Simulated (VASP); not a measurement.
RbCrS3:

```xyz
5
Lattice="4.7817 0.0000 0.0000 0.0000 4.7817 0.0000 0.0000 0.0000 4.7817" Properties=species:S:1:pos:R:3 pbc="T T T"
Rb    0.0000    0.0000    0.0000
Cr    2.3908    2.3908    2.3908
S     2.3908    2.3908    0.0000
S     2.3908    0.0000    2.3908
S     0.0000    2.3908    2.3908
```

| Property | Result |
| --- | --- |
| Program | VASP 6.6.1 |
| Task | relaxation of cell and atoms |
| Functional | PBEsol |
| Potentials or basis | VASP PAW PBE potentials, release 64 (Rb_sv, Cr_pv, S) |
| Cutoff | 600 eV |
| k mesh | 4 × 4 × 4 |
| Occupations | fermi-dirac, width 0.02 eV |
| Spin | no spin polarisation |

At the start: pressure -7.5 GPa; volume 21.87 Å³/atom.

Q: How do energy, volume and symmetry change on relaxing?

A: Over 3 steps the energy falls by 65.7 meV/atom and the volume is 19.34 Å³/atom (-11.6 %); space group Pm-3m (No. 221, to 0.05 Å).

Step by step:
```
step  energy change (eV)  largest force (eV/Å)  pressure (GPa)  volume (Å³)
   1              0.0000                0.0000           -7.46       109.33
   2             -0.3084                0.0000            2.41        94.01
   3             -0.3283                0.0000            0.02        96.69
```

Final structure:
```cif
data_structure
_symmetry_space_group_name_H-M 'P 1'
_symmetry_Int_Tables_number 1
_cell_length_a 4.5897
_cell_length_b 4.5897
_cell_length_c 4.5897
_cell_angle_alpha 90.000
_cell_angle_beta 90.000
_cell_angle_gamma 90.000
_cell_volume 96.69
loop_
_atom_site_label
_atom_site_type_symbol
_atom_site_fract_x
_atom_site_fract_y
_atom_site_fract_z
_atom_site_occupancy
Rb1 Rb 0.00000 0.00000 0.00000 1
Cr1 Cr 0.50000 0.50000 0.50000 1
S1 S 0.50000 0.50000 0.00000 1
S2 S 0.50000 0.00000 0.50000 1
S3 S 0.00000 0.50000 0.50000 1
```

Caveat: the PAW data sets were made with another functional, which shifts forces and pressure a little; the run has no spin polarisation.

The PBEsol cell relaxation behind this (5 atoms in its input) took 2 min (wall time) on one MPI rank of AMD EPYC 7R43 (Zen 3). Launch command: `mpirun -np 1 vasp_std > vasp.out`. The host was shared, so the time is rough.

A second look at the settings:

The output of the VASP run above holds a warning:

```
Your highest band is occupied at some k-points! Unless you are
performing a calculation for an insulator or semiconductor, without
unoccupied bands, you have included TOO FEW BANDS!! Please increase
the parameter NBANDS in file INCAR to ensure that the highest band
is unoccupied at all k-points. It is always recommended to include
a few unoccupied bands to accelerate the convergence of
molecular-dynamics runs (even for insulators or semiconductors),
since the presence of unoccupied bands improves wavefunction
prediction and helps to suppress 'band-crossings'.
```

With 23 bands the highest one wasn't always empty. A run without an empty band can't tell whether further states should be occupied, and if they should, its results are off.

The run was repeated with this line in the INCAR, all else as before:

```
NBANDS = 33
```

The warning no longer appears.

|  | first run | second run |
| --- | --- | --- |
| relaxed volume per atom (Å³) | 19.34 | 19.35 |
| relaxed length of the first cell vector (Å) | 4.590 | 4.591 |

Here the values hardly move, which could only be known by checking.

Both runs used VASP 6.6.1, the later one in a build with local bug fixes. The second took 133 s on one core of an Intel Xeon Platinum 8375C, on a shared host.
